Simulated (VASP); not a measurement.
# SiGe (P6_3mc) in VASP: a series of runs

One crystal, SiGe, is run at these levels: PBE, RPBE+D3; tasks: QSGW quasiparticle levels, G0W0 quasiparticle levels, band structure.

Program: VASP 6.6.1. These are calculated values, not measurements. Logs are shortened: lines on timing, memory, paths and dates and some standing lists are left out, and cuts for length are marked.

## Step 1: The crystal as given

Symmetry: P6_3mc, No. 186, hexagonal system. Conventional cell: a = 3.904 Å, b = 3.904 Å, c = 6.451 Å, α = 90.00°, β = 90.00°, γ = 120.00°. Around Ge (site symmetry 3m) lie 4 Si at 2.40 to 2.41 Å. Si (site symmetry 3m) is surrounded by 4 Ge at 2.40 to 2.41 Å.

The cell comes from a database or a generator and needn't be the stable form of this composition.

## Step 2: QSGW quasiparticle levels, PBE

File POSCAR:

```
SiGe
1.0
    3.9044512986      0.0000000000      0.0000000000
   -1.9522256493      3.3813540124      0.0000000000
    0.0000000000      0.0000000000      6.4507830000
Ge Si
2 2
Direct
    0.3333333333      0.6666666667      0.0003920000
    0.6666666667      0.3333333333      0.5003920000
    0.3333333333      0.6666666667      0.3746070000
    0.6666666667      0.3333333333      0.8746070000
```

File INCAR.step1:

```
ALGO     = Fast           # electronic algorithm
EDIFF    = 1E-8           # SCF threshold, eV
ENCUT    = 450            # plane-wave cutoff, eV
GGA      = PE             # functional
ISMEAR   = 0              # smearing method
LASPH    = T              # aspherical terms in the spheres
LCHARG   = F              # write CHGCAR
LREAL    = F              # projectors in reciprocal space
LWAVE    = T              # write WAVECAR
NELM     = 100            # most SCF steps
PREC     = Accurate       # precision mode
SIGMA    = 0.01           # smearing width, eV
```

File INCAR.step2:

```
ALGO     = Exact          # electronic algorithm
EDIFF    = 1E-8           # SCF threshold, eV
ENCUT    = 450            # plane-wave cutoff, eV
GGA      = PE             # functional
ISMEAR   = 0              # smearing method
ISTART   = 1            
LASPH    = T              # aspherical terms in the spheres
LCHARG   = F              # write CHGCAR
LOPTICS  = T              # frequency-dependent dielectric function
LREAL    = F              # projectors in reciprocal space
LWAVE    = T              # write WAVECAR
NBANDS   = 373            # bands
NELM     = 1              # most SCF steps
PREC     = Accurate       # precision mode
SIGMA    = 0.01           # smearing width, eV
```

File INCAR.step3:

```
ALGO     = QPGW           # electronic algorithm
EDIFF    = 1E-8           # SCF threshold, eV
ENCUT    = 450            # plane-wave cutoff, eV
ENCUTGW  = 150            # cutoff of the response function
GGA      = PE             # functional
ISMEAR   = 0              # smearing method
ISTART   = 1            
LASPH    = T              # aspherical terms in the spheres
LCHARG   = F              # write CHGCAR
LREAL    = F              # projectors in reciprocal space
LWAVE    = F              # write WAVECAR
NBANDS   = 373            # bands
NBANDSGW = 30           
NELMGW   = 4            
NOMEGA   = 48             # frequency points
PREC     = Accurate       # precision mode
PRECFOCK = Fast         
SIGMA    = 0.01           # smearing width, eV
```

File KPOINTS:

```
k-points
0
Gamma
  3 3 2
```

Potentials or basis: VASP PAW PBE potentials, release 64 (Ge_d_GW, Si_GW).

The run is started by

```bash
> cat potpaw_PBE.64/Ge_d_GW/POTCAR potpaw_PBE.64/Si_GW/POTCAR > POTCAR
> cp INCAR.step1 INCAR
> mpirun -np 1 vasp_std > vasp.out
> cp INCAR.step2 INCAR
> mpirun -np 1 vasp_std > vasp.out
> cp INCAR.step3 INCAR
> mpirun -np 1 vasp_std > vasp.out
```

OUTCAR:

```text
EDIFF = 1E-8
   ENCUT = 450
   ENCUTGW = 150
   GGA = PE
   ISMEAR = 0
   ISTART = 1
   LASPH = T
   LREAL = F
   NELMGW = 4
   PREC = Accurate
   PRECFOCK = Fast

 ion  position               nearest neighbor table
   1  0.333  0.667  0.000-   4 2.40   4 2.40   4 2.40   3 2.41
   2  0.667  0.333  0.500-   3 2.40   3 2.40   3 2.40   4 2.41
   3  0.333  0.667  0.375-   2 2.40   2 2.40   2 2.40   1 2.41
   4  0.667  0.333  0.875-   1 2.40   1 2.40   1 2.40   2 2.41

  LATTYP: Found a hexagonal cell.
 ALAT       =     3.9044512986
 C/A-ratio  =     1.6521612146

  Lattice vectors:

 A1 = (   3.9044512986,   0.0000000000,   0.0000000000)
 A2 = (  -1.9522256493,   3.3813540124,   0.0000000000)
 A3 = (   0.0000000000,   0.0000000000,   6.4507830000)

Analysis of symmetry for initial positions (statically):
=====================================================================
 Subroutine PRICEL returns:
 Original cell was already a primitive cell.

 Routine SETGRP: Setting up the symmetry group for a
 hexagonal supercell.

 Subroutine GETGRP returns: Found 12 space group operations
 (whereof  6 operations were pure point group operations)
 out of a pool of 24 trial point group operations.

The static configuration has the point symmetry C_3v.
 The point group associated with its full space group is C_6v.

Analysis of symmetry for dynamics (positions and initial velocities):
=====================================================================
 Subroutine PRICEL returns:
 Original cell was already a primitive cell.

 Routine SETGRP: Setting up the symmetry group for a
 hexagonal supercell.

 Subroutine GETGRP returns: Found 12 space group operations
 (whereof  6 operations were pure point group operations)
 out of a pool of 24 trial point group operations.

The dynamic configuration has the point symmetry C_3v.
 The point group associated with its full space group is C_6v.

 Subroutine INISYM returns: Found 12 space group operations
 (whereof  6 operations are pure point group operations),
 and found     1 'primitive' translations

----------------------------------------------------------------------------------------

                                     Primitive cell

  volume of cell :      85.1654

  direct lattice vectors                    reciprocal lattice vectors
     3.904451299  0.000000000  0.000000000     0.256117934  0.147869758  0.000000000
    -1.952225649  3.381354012  0.000000000     0.000000000  0.295739516  0.000000000
     0.000000000  0.000000000  6.450783000     0.000000000  0.000000000  0.155019941

  length of vectors
     3.904451299  3.904451299  6.450783000     0.295739516  0.295739516  0.155019941

  position of ions in fractional coordinates (direct lattice)
     0.333333333  0.666666667  0.000392000
     0.666666667  0.333333333  0.500392000
     0.333333333  0.666666667  0.374607000
     0.666666667  0.333333333  0.874607000

  ion indices of the primitive-cell ions
   primitive index   ion index
                 1           1
                 2           2
                 3           3
                 4           4

----------------------------------------------------------------------------------------

 KPOINTS: k-points

Automatic generation of k-mesh.
 Grid dimensions read from file:
 generate k-points for:    3    3    2

 Generating k-lattice:

  Cartesian coordinates                     Fractional coordinates (reciprocal lattice)
     0.085372645  0.049289919  0.000000000     0.333333333  0.000000000  0.000000000
     0.000000000  0.098579839  0.000000000     0.000000000  0.333333333  0.000000000
     0.000000000  0.000000000  0.077509970     0.000000000  0.000000000  0.500000000

  Length of vectors
     0.098579839  0.098579839  0.077509970

  Shift w.r.t. Gamma in fractional coordinates (k-lattice)
     0.000000000  0.000000000  0.000000000

 Subroutine IBZKPT returns following result:
 ===========================================

 Found      6 irreducible k-points:

 Following reciprocal coordinates:
            Coordinates               Weight
  0.000000  0.000000  0.000000      1.000000
  0.333333  0.000000  0.000000      6.000000
  0.333333  0.333333  0.000000      2.000000
  0.000000  0.000000  0.500000      1.000000
  0.333333  0.000000  0.500000      6.000000
  0.333333  0.333333  0.500000      2.000000
   k-points           NKPTS =      6   k-points in BZ     NKDIM =     18   number of bands    NBANDS=    373
   number of dos      NEDOS =    301   number of ions     NIONS =      4
   total plane-waves  NPLWV =  37632
   dimension x,y,z NGX =    28 NGY =   28 NGZ =   48
   dimension x,y,z NGXF=    56 NGYF=   56 NGZF=   96
   ions per type =               2   2
   NGX,Y,Z   is equivalent  to a cutoff of  11.92, 11.92, 12.37 a.u.
   NGXF,Y,Z  is equivalent  to a cutoff of  23.84, 23.84, 24.74 a.u.
 SYSTEM =  unknown system
   PREC   = accura    normal or accurate (medium, high low for compatibility)
   ISTART =      1    job   : 0-new  1-cont  2-samecut
   ICHARG =      0    charge: 1-file 2-atom 10-const
   ISPIN  =      1    spin polarized calculation?
   LNONCOLLINEAR =      F non collinear calculations
   LSORBIT =      F    spin-orbit coupling
   LASPH  =      T    aspherical Exc in radial PAW
   ENCUT  =  450.0 eV  33.07 Ry    5.75 a.u.   6.75  6.75 11.16*2*pi/ulx,y,z
   NELM   =     60;   NELMIN=  2; NELMDL=  0     # of ELM steps
   EDIFF  = 0.1E-07   stopping-criterion for ELM
   LREAL  =      F    real-space projection
   EDIFFG = 0.1E-06   stopping-criterion for IOM
   NSW    =      0    number of steps for IOM
   IBRION =     -1    ionic relax: 0-MD 1-quasi-New 2-CG
   NFREE  =      0    steps in history (QN), initial steepest desc. (CG)
   ISIF   =      0    stress and relaxation
   ISYM   =      3    0-nonsym 1-usesym 2-fastsym
   POTIM  = 0.5000    time-step for ionic-motion
   TEBEG  =    0.0;   TEEND  =   0.0 temperature during run
   PSTRESS=    0.0 pullay stress
   NELECT =      36.0000    total number of electrons
   NUPDOWN=      -1.0000    fix difference up-down
   EMIN   =  10.00;   EMAX   =-10.00  energy-range for DOS
   EFERMI =   0.00;   METHOD = LEGACY
   ISMEAR =     0;   SIGMA  =   0.01  broadening in eV -4-tet -1-fermi 0-gaus
   EFERMI_NEDOS =   21; number of points for ismear=-14 and -15
   IALGO  =     38    algorithm
   IMIX   =      4    mixing-type and parameters
     AMIX     =   0.40;   BMIX     =  1.00
     AMIX_MAG =   1.60;   BMIX_MAG =  1.00
  volume/ion in A,a.u.               =      21.29       143.68
  Fermi-wavevector in a.u.,A,eV,Ry     =   1.228631  2.321775 20.538443  1.509533
  Thomas-Fermi vector in A             =   2.363549
   LORBIT       =      0    0 simple, 1 ext, 2 COOP (PROOUT), +10 PAW based schemes
   GGA     = PE    functional components
   LHFCALC =     T    Hartree Fock is set to
   PRECFOCK=fast      Normal, Fast or Accurate (Low or Medium for compatibility)
   ENCUT4O =  -1.0   cutoff for four orbital integrals eV
   NKREDX  =     1    reduce k-point grid by
   NKREDY  =     1    reduce k-point grid by
   NKREDZ  =     1    reduce k-point grid by
   AEXX    =    1.0000 exact exchange contribution
   HFSCREEN=    0.0000 screening length (either q_TF or 0.3 A-1)
   HFSCREENC=   0.0000 screening length for correlation (either q_TF or 0.3 A-1)
   ENCUTFOCK=  -1.0 apply spherical cutoff to Coloumb kernel
   IVDW    =     0    specifies the selected vdW correction
   LEPSILON=     F    determine dielectric tensor
   LRPA    =     F    only Hartree local field effects (RPA)
   LRPAFORCE           =     F    calculate RPA forces
   ENCUTGW             = 150.0    cutoff for response function in eV
   ENCUTGWSOFT         = 120.0    soft cutoff for Coulomb kernel in GW response function in eV
   ENCUTLF             =  -1.0    cutoff for local field effects
   NELMGW              =     4    number of iterations in solving QP/BSE equation
   NELMHF              =     1    number of iterations in the inner HF iteration
   NKREDLFX            =     1    NKREDLFY  =   1   NKREDLFZ  =   1
 non-spin polarized calculation
 Gauss-broadening in eV      SIGMA  =   0.01
  energy-cutoff  :      450.00
  volume of cell :       85.17
 maximum number of plane-waves:      1866
 NGX is ok and might be reduce to    28
  NGX = 16; NGY = 16; NGZ = 28
   NGX = 13   NGY = 13   NGZ = 23
 maximum number of plane-waves:       361

 QP shifts <psi_nk| G(iteration)W_0 |psi_nk>: iteration 1
 for sc-GW calculations column KS-energies equals QP-energies in previous step
 and V_xc(KS)=  KS-energies - (<T + V_ion + V_H > + <T+V_H+V_ion>^1  + <V_x>^1)

 k-point   1 :       0.0000    0.0000    0.0000
  band No.  KS-energies  QP-energies   sigma(KS)   V_xc(KS)     V^pw_x(r,r')   Z            occupation Imag(sigma)

      1     -20.2080     -23.2803     -27.6483     -23.0870     -38.0494       0.6736       2.0000       0.3466
      2     -20.2080     -23.2803     -27.6483     -23.0870     -38.0494       0.6736       2.0000       0.3466
      3     -20.1882     -23.2726     -27.6734     -23.0969     -38.0790       0.6740       2.0000       0.3441
      4     -20.1882     -23.2726     -27.6734     -23.0969     -38.0790       0.6740       2.0000       0.3441
      5     -20.1831     -23.2950     -27.6877     -23.1056     -38.0893       0.6791       2.0000       0.3438
      6     -20.1831     -23.2950     -27.6877     -23.1056     -38.0893       0.6791       2.0000       0.3438
[... 192 lines left out ...]
     29      16.1619      16.2460     -10.8056     -10.9191      -4.0456       0.7414       0.0000      -0.7346
     30      16.1619      16.2460     -10.8056     -10.9191      -4.0456       0.7414       0.0000      -0.7346

 QP shifts <psi_nk| G(iteration)W_0 |psi_nk>: iteration 1

 k-point   1 :       0.0000    0.0000    0.0000
  band No. DFT-energies  QP-energies  QP-e(diag)   sigma(DFT)    Z            occupation

      1     -20.2080     -23.2962     -23.2761     -24.7661       0.6731       2.0000
      2     -20.2080     -23.2962     -23.2845     -24.7725       0.6740       2.0000
      3     -20.1882     -23.2882     -23.2726     -24.7647       0.6740       2.0000
      4     -20.1882     -23.2779     -23.2726     -24.7647       0.6740       2.0000
      5     -20.1831     -23.2760     -23.2950     -24.7653       0.6791       2.0000
      6     -20.1831     -23.2760     -23.2950     -24.7653       0.6791       2.0000
[... 194 lines left out ...]
     29      16.1619      16.2473      16.2460      16.2753       0.7414       0.0000
     30      16.1619      16.2473      16.2460      16.2753       0.7414       0.0000

 QP shifts <psi_nk| G(iteration)W_0 |psi_nk>: iteration 2

 k-point   1 :       0.0000    0.0000    0.0000
  band No. DFT-energies  QP-energies  QP-e(diag)   sigma(DFT)    Z            occupation

      1     -23.2962     -24.4830     -24.4626     -24.9710       0.6964       2.0000
      2     -23.2962     -24.4801     -24.4626     -24.9710       0.6964       2.0000
      3     -23.2882     -24.4734     -24.4805     -24.9880       0.7015       2.0000
      4     -23.2766     -24.4734     -24.4766     -24.9850       0.7024       2.0000
      5     -23.2766     -24.4634     -24.4709     -24.9785       0.7018       2.0000
      6     -23.2766     -24.4634     -24.4709     -24.9785       0.7018       2.0000
[... 194 lines left out ...]
     29      16.2473      16.3139      16.3133      16.3349       0.7527       0.0000
     30      16.2473      16.3139      16.3133      16.3349       0.7527       0.0000

 QP shifts <psi_nk| G(iteration)W_0 |psi_nk>: iteration 3

 k-point   1 :       0.0000    0.0000    0.0000
  band No. DFT-energies  QP-energies  QP-e(diag)   sigma(DFT)    Z            occupation

      1     -24.4830     -24.9160     -24.9134     -25.0971       0.7009       2.0000
      2     -24.4801     -24.9128     -24.9090     -25.0906       0.7026       2.0000
      3     -24.4734     -24.9069     -24.9044     -25.0882       0.7011       2.0000
      4     -24.4734     -24.9069     -24.9044     -25.0882       0.7011       2.0000
      5     -24.4634     -24.9057     -24.9052     -25.0897       0.7055       2.0000
      6     -24.4634     -24.9057     -24.9052     -25.0897       0.7055       2.0000
[... 194 lines left out ...]
     29      16.3139      16.3426      16.3418      16.3510       0.7535       0.0000
     30      16.3139      16.3426      16.3418      16.3510       0.7535       0.0000

 QP shifts <psi_nk| G(iteration)W_0 |psi_nk>: iteration 4

 k-point   1 :       0.0000    0.0000    0.0000
  band No. DFT-energies  QP-energies  QP-e(diag)   sigma(DFT)    Z            occupation

      1     -24.9160     -25.0660     -25.0632     -25.1260       0.7011       2.0000
      2     -24.9128     -25.0636     -25.0586     -25.1189       0.7073       2.0000
      3     -24.9063     -25.0566     -25.0543     -25.1174       0.7011       2.0000
      4     -24.9063     -25.0566     -25.0543     -25.1174       0.7011       2.0000
      5     -24.9063     -25.0530     -25.0527     -25.1152       0.7006       2.0000
      6     -24.9063     -25.0530     -25.0527     -25.1152       0.7006       2.0000
[... 194 lines left out ...]
     29      16.3426      16.3538      16.3531      16.3565       0.7525       0.0000
     30      16.3426      16.3538      16.3531      16.3565       0.7525       0.0000
```

Run time: 37 min. Hardware: 1 thread of Intel Xeon Platinum 8488C (Sapphire Rapids), shared host; peak memory 0.99 GiB.

Results:

| Quantity | Value |
| --- | --- |
| Band gap on the k mesh, mean-field level | 0.44 eV, direct |
| Quasiparticle gap | 1.34 eV |
| Least direct quasiparticle gap | 1.34 eV |

Quasiparticle gap after each update of the energies (eV): 1.12, 1.27, 1.32, 1.34

Caveat: the k mesh is coarse (spacing up to 0.62 Å⁻¹), so the values aren't converged; screening cutoff and mesh are small and nothing is extrapolated, so the quasiparticle values aren't converged; an odd mesh through Γ misses points on the zone boundary, where band edges often lie.

(Part 1 of 3 ends here.)

Checking the settings:

The output of the VASP run above holds a warning:

```
Automatic setting of frequency mesh for GW failed. Frequency mesh
properly not suitable for determining QP energies. Consider
increasing number of kpoints.
```

The frequency grid, with NOMEGA = 48 and OMEGAMAX left to VASP, is too coarse for a Kohn–Sham gap of 0.44 eV. The warning speaks of k-points, but it appears when OMEGAMAX/NOMEGA is more than about half the Kohn–Sham gap, and a denser frequency grid ends it on the same k mesh.

The run was repeated with these lines in the INCAR, and nothing else changed:

```
NOMEGA = 160
OMEGAMAX = 30
```

The warning no longer appears. A third run, with NOMEGA = 256, tests whether that is enough.

|  | first run | second run | third run |
| --- | --- | --- | --- |
| quasiparticle gap (eV) | 1.34 | 1.30 | 1.30 |

Here the coarse grid did little harm: the three gaps lie within 0.04 eV. That could only be known by checking. The k mesh, the bands and the response cutoff are unchanged, so this says nothing about their convergence.

All runs used VASP 6.6.1, the later ones in a build with local bug fixes that don't change this comparison. The second took 64 min on one core of an Intel Xeon Platinum 8375C, on a shared host.
